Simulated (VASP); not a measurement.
# Sb in VASP: a series of runs, part 2 of 2

VASP 6.6.1.

### 6 Relaxation of the atoms, LDA

Contents of INCAR:

```
SYSTEM = Sb
  ALGO = Normal
  DIPOL = 0.5 0.5 0.500
  EDIFF = 1E-6
  EDIFFG = -0.01
  ENCUT = 520
  GGA = CA
  IBRION = 2
  IDIPOL = 3
  ISIF = 2
  ISMEAR = -1
  LASPH = .TRUE.
  LCHARG = .FALSE.
  LDIPOL = .TRUE.
  LREAL = .FALSE.
  LWAVE = .FALSE.
  NELM = 60
  NSW = 32
  PREC = Accurate
  SIGMA = 0.05
```

Contents of KPOINTS:

```
k-points
0
G
  14 14 1
  0 0 0
```

Contents of POSCAR:

```
Sb
1.0
    3.3135280288      0.0000000000      0.0000000000
   -1.6567640144      2.8695994490      0.0000000000
    0.0000000000      0.0000000000     26.8219000000
Sb
5
Direct
    0.8333333333      0.1666666667      0.2994801182
    0.1666666667      0.8333333333      0.3953626039
    0.5000000000      0.5000000000      0.4999999994
    0.8333333333      0.1666666667      0.6046373963
    0.1666666667      0.8333333333      0.7005198821
```

Potentials or basis: VASP PAW LDA potentials, release 64 (Sb).

Started as:

```bash
cat potpaw_LDA.64/Sb/POTCAR > POTCAR
mpirun -np 1 vasp_std > vasp.out
```

OUTCAR:

```text
SYSTEM = Sb
   EDIFF = 1E-6
   EDIFFG = -0.01
   ENCUT = 520
   GGA = CA
   IBRION = 2
   ISIF = 2
   ISMEAR = -1
   LASPH = .TRUE.
   LREAL = .FALSE.
   NELM = 60
   NSW = 32
   PREC = Accurate

 ion  position               nearest neighbor table
   1  0.833  0.167  0.299-   2 3.21   2 3.21   2 3.21
   2  0.167  0.833  0.395-   1 3.21   1 3.21   1 3.21   3 3.40   3 3.40   3 3.40
   3  0.500  0.500  0.500-   2 3.40   2 3.40   2 3.40   4 3.40   4 3.40   4 3.40
   4  0.833  0.167  0.605-   5 3.21   5 3.21   5 3.21   3 3.40   3 3.40   3 3.40
   5  0.167  0.833  0.701-   4 3.21   4 3.21   4 3.21

  LATTYP: Found a hexagonal cell.
 ALAT       =     3.3135280288
 C/A-ratio  =     8.0946651928

  Lattice vectors:

 A1 = (   3.3135280288,   0.0000000000,   0.0000000000)
 A2 = (  -1.6567640144,   2.8695994490,   0.0000000000)
 A3 = (   0.0000000000,   0.0000000000,  26.8219000000)

Analysis of symmetry for initial positions (statically):
=====================================================================
 Subroutine PRICEL returns:
 Original cell was already a primitive cell.

 Routine SETGRP: Setting up the symmetry group for a
 hexagonal supercell.

 Subroutine GETGRP returns: Found 12 space group operations
 (whereof  4 operations were pure point group operations)
 out of a pool of 24 trial point group operations.

The static configuration has the point symmetry C_2h.
 The point group associated with its full space group is D_3d.

Analysis of symmetry for dynamics (positions and initial velocities):
=====================================================================
 Subroutine PRICEL returns:
 Original cell was already a primitive cell.

 Routine SETGRP: Setting up the symmetry group for a
 hexagonal supercell.

 Subroutine GETGRP returns: Found 12 space group operations
 (whereof  4 operations were pure point group operations)
 out of a pool of 24 trial point group operations.

The dynamic configuration has the point symmetry C_2h.
 The point group associated with its full space group is D_3d.

 Subroutine INISYM returns: Found 12 space group operations
 (whereof  4 operations are pure point group operations),
 and found     1 'primitive' translations

----------------------------------------------------------------------------------------

                                     Primitive cell

  volume of cell :     255.0360

  direct lattice vectors                    reciprocal lattice vectors
     3.313528029  0.000000000  0.000000000     0.301793131  0.174240346  0.000000000
    -1.656764014  2.869599449  0.000000000     0.000000000  0.348480691  0.000000000
     0.000000000  0.000000000 26.821900000     0.000000000  0.000000000  0.037282967

  length of vectors
     3.313528029  3.313528029 26.821900000     0.348480691  0.348480691  0.037282967

  position of ions in fractional coordinates (direct lattice)
     0.833333333  0.166666667  0.299480118
     0.166666667  0.833333333  0.395362604
     0.500000000  0.500000000  0.499999999
     0.833333333  0.166666667  0.604637396
     0.166666667  0.833333333  0.700519882

  ion indices of the primitive-cell ions
   primitive index   ion index
[... 59 lines left out ...]
   number of dos      NEDOS =    301   number of ions     NIONS =      5
   total plane-waves  NPLWV = 156800
   dimension x,y,z NGX =    28 NGY =   28 NGZ =  200
   dimension x,y,z NGXF=    56 NGYF=   56 NGZF=  400
   ions per type =               5
   NGX,Y,Z   is equivalent  to a cutoff of  14.05, 14.05, 12.40 a.u.
   NGXF,Y,Z  is equivalent  to a cutoff of  28.10, 28.10, 24.79 a.u.
 SYSTEM =  Sb
   PREC   = accura    normal or accurate (medium, high low for compatibility)
   ISTART =      0    job   : 0-new  1-cont  2-samecut
   ICHARG =      2    charge: 1-file 2-atom 10-const
   ISPIN  =      1    spin polarized calculation?
   LNONCOLLINEAR =      F non collinear calculations
   LSORBIT =      F    spin-orbit coupling
   LASPH  =      T    aspherical Exc in radial PAW
   ENCUT  =  520.0 eV  38.22 Ry    6.18 a.u.   6.16  6.16 49.87*2*pi/ulx,y,z
   NELM   =     60;   NELMIN=  2; NELMDL= -5     # of ELM steps
   EDIFF  = 0.1E-05   stopping-criterion for ELM
   LREAL  =      F    real-space projection
   EDIFFG = -.1E-01   stopping-criterion for IOM
   NSW    =     32    number of steps for IOM
   IBRION =      2    ionic relax: 0-MD 1-quasi-New 2-CG
   NFREE  =      1    steps in history (QN), initial steepest desc. (CG)
   ISIF   =      2    stress and relaxation
   ISYM   =      2    0-nonsym 1-usesym 2-fastsym
   POTIM  = 0.5000    time-step for ionic-motion
   TEBEG  =    0.0;   TEEND  =   0.0 temperature during run
   PSTRESS=    0.0 pullay stress
   NELECT =      25.0000    total number of electrons
   NUPDOWN=      -1.0000    fix difference up-down
   EMIN   =  10.00;   EMAX   =-10.00  energy-range for DOS
   EFERMI =   0.00;   METHOD = LEGACY
   ISMEAR =    -1;   SIGMA  =   0.05  broadening in eV -4-tet -1-fermi 0-gaus
   EFERMI_NEDOS =   21; number of points for ismear=-14 and -15
   IALGO  =     38    algorithm
   IMIX   =      4    mixing-type and parameters
     AMIX     =   0.40;   BMIX     =  1.00
     AMIX_MAG =   1.60;   BMIX_MAG =  1.00
  volume/ion in A,a.u.               =      51.01       344.21
  Fermi-wavevector in a.u.,A,eV,Ry     =   0.754839  1.426439  7.752354  0.569782
  Thomas-Fermi vector in A             =   1.852597
   LORBIT       =      0    0 simple, 1 ext, 2 COOP (PROOUT), +10 PAW based schemes
   GGA     = CA    functional components
   LHFCALC =     F    Hartree Fock is set to
   AEXX    =    0.0000 exact exchange contribution
   IVDW    =     0    specifies the selected vdW correction
   LEPSILON=     F    determine dielectric tensor
   LRPA    =     F    only Hartree local field effects (RPA)
 conjugate gradient relaxation of ions
 non-spin polarized calculation
  energy-cutoff  :      520.00
  volume of cell :      255.04
 maximum number of plane-waves:      6896
 NGX is ok and might be reduce to    28
   NGX = 13   NGY = 13   NGZ = 99

--------------------------------------- Ionic step        1  -------------------------------------------

 number of electron      24.9999999 magnetization

 Free energy of the ion-electron system (eV)
  ---------------------------------------------------
  ext. energy  EPLUGINS =         0.00000000
  ---------------------------------------------------
  free energy    TOTEN  =       -22.15399851 eV

  energy without entropy =      -22.11969178  energy(sigma->0) =      -22.13684514

------------------------ aborting loop because EDIFF is reached ----------------------------------------

  FORCE on cell =-STRESS in cart. coord.  units (eV):
  Direction    XX          YY          ZZ          XY          YZ          ZX
  --------------------------------------------------------------------------------------
  -------------------------------------------------------------------------------------
  Total       -1.4654335     -1.4654335      0.1763587      0.0000000      0.0000000     -0.0000000
  in kB       -9.2060905     -9.2060905      1.1079140      0.0000000      0.0000000     -0.0000000
  external PRESSURE =      -5.7680890 kB  Pullay stress =       0.0000000 kB
[... 65 lines left out ...]
--------------------------------------- Ionic step        3  -------------------------------------------

 number of electron      25.0000000 magnetization

 dipolmoment           0.000000      0.000000      0.000000 electrons x Angstroem

 Free energy of the ion-electron system (eV)
  ---------------------------------------------------
  ext. energy  EPLUGINS =         0.00000000
  ---------------------------------------------------
  free energy    TOTEN  =       -22.15435100 eV

  energy without entropy =      -22.12044250  energy(sigma->0) =      -22.13739675

 E-fermi :   2.4201     XC(G=0):  -5.9369

 val. band max:        2.4184162310   @ k =   0.2143   0.2143   0.0000
 cond. band min:       2.4314895971   @ k =   0.2857   0.2143   0.0000
 fundamental gap:      0.0130733661
 Fermi energy:         2.4201401934

 k-point     1 :       0.0000    0.0000    0.0000
  band No.  band energies     occupation
      1     -10.7583      2.00000
      2     -10.4685      2.00000
      3      -9.4230      2.00000
      4      -8.2060      2.00000
      5      -7.3820      2.00000
      6      -2.9644      2.00000
[... 435 lines left out ...]
      5      -5.3532      2.00000
      6      -2.2636      2.00000
[... 8 lines left out ...]
     15       0.9970      2.00000
     16       2.7285      0.00418

------------------------ aborting loop because EDIFF is reached ----------------------------------------

 vacuum level on the upper side and lower side of the slab       (xc-potential included)        -0.147        -0.147

  FORCE on cell =-STRESS in cart. coord.  units (eV):
  Direction    XX          YY          ZZ          XY          YZ          ZX
  --------------------------------------------------------------------------------------
  -------------------------------------------------------------------------------------
  Total       -1.5676804     -1.5676804      0.0907973      0.0000000      0.0000000      0.0000000
  in kB       -9.8484217     -9.8484217      0.5704036      0.0000000      0.0000000      0.0000000
  external PRESSURE =      -6.3754799 kB  Pullay stress =       0.0000000 kB
[... 20 lines left out ...]
  FREE ENERGIE OF THE ION-ELECTRON SYSTEM (eV)
  ---------------------------------------------------
  free  energy   TOTEN  =       -22.1543509984 eV

  energy  without entropy=      -22.1204425019  energy(sigma->0) =      -22.13739675

 reached required accuracy - stopping structural energy minimisation

 vacuum level on the upper side and lower side of the slab         6.638         6.638
```

Run time: 1.9 min. Hardware: 1 thread of Oxide Virtual Turin-like, shared host; peak memory 0.31 GiB.

Results:

```yaml
Free_energy: -22.1544 eV
Energy_gained_by_relaxing: 0.1 meV/atom
Ionic_steps: 3
Largest_force_after_relaxing: 0.008 eV/Å
```

Forces in eV/Å, atoms in the order of the input:
```
Sb   0.000  0.000 -0.008
Sb   0.000  0.000 -0.003
Sb   0.000  0.000  0.000
Sb   0.000  0.000  0.003
Sb   0.000  0.000  0.008
```

The path:
```csv
step,energy change (eV),largest force (eV/Å),pressure (GPa)
1,0.0000,0.0310,-0.58
2,-0.0001,0.0253,-0.59
3,-0.0004,0.0083,-0.64
```

Final structure:
```
Sb
1.0
     3.31353    0.00000    0.00000
    -1.65676    2.86960    0.00000
     0.00000    0.00000   26.82190
Sb
5
Direct
  0.83333 0.16667 0.29926
  0.16667 0.83333 0.39555
  0.50000 0.50000 0.50000
  0.83333 0.16667 0.60445
  0.16667 0.83333 0.70074
```

Levels at points of the mesh, in eV from the Fermi level:
```tsv
k point	band 9	band 10	band 11	band 12	band 13	band 14	band 15	band 16
(0.00, 0.00, 0.00)	0.99	2.92	3.84	3.84	4.00	4.00	4.00	4.60
(0.50, 0.00, 0.00)	-4.15	-4.03	-1.00	-0.74	-0.08	0.50	0.80	1.09
```

Caveat: the highest band isn't always empty, so the run may have too few bands; spin-orbit coupling is left out, which moves the levels of the heavy elements.

### 7 Overview

| task | cell | dipole correction | gap on the mesh (eV) | largest force (eV/Å) |
| --- | --- | --- | --- | --- |
| single point | as given | yes | none | 0.03 |
| single point | as given | no | none | 0.03 |
| relaxation of the atoms | atoms relaxed | yes | - | 0.01 |

Alike in all rows: level LDA; potentials or basis VASP PAW LDA potentials, release 64 (Sb); no spin polarisation; k mesh 14 × 14 × 1; cutoff (eV) 520; smearing fermi-dirac 0.05 eV.

Caveats: spin-orbit coupling is left out, which moves the levels of the heavy elements; the highest band isn't always empty, so the run may have too few bands (at least some runs).

Absolute energies hang on the potentials; compare differences alone.

A second look at the settings:

The output of one of the VASP runs behind these results (Sb, LDA, 14×14×1 mesh) holds a warning:

```
Your highest band is occupied at some k-points! Unless you are
performing a calculation for an insulator or semiconductor, without
unoccupied bands, you have included TOO FEW BANDS!! Please increase
the parameter NBANDS in file INCAR to ensure that the highest band
is unoccupied at all k-points. It is always recommended to include
a few unoccupied bands to accelerate the convergence of
molecular-dynamics runs (even for insulators or semiconductors),
since the presence of unoccupied bands improves wavefunction
prediction and helps to suppress 'band-crossings'.
```

With 16 bands the highest one wasn't always empty. A run without an empty band can't tell whether further states should be occupied, and if they should, its results are off.

The run was repeated with this line in the INCAR, and nothing else changed:

```
NBANDS = 23
```

The warning no longer appears.

|  | first run | second run |
| --- | --- | --- |
| energy per atom, σ → 0 (eV) | -4.4275 | -4.4275 |
| pressure (GPa) | -0.64 | -0.64 |

Here the values hardly move, which could only be known by checking.

Both runs used VASP 6.6.1, the later one in a build with local bug fixes. The second took 252 s on one core of an Intel Xeon 6975P-C, on a shared host.
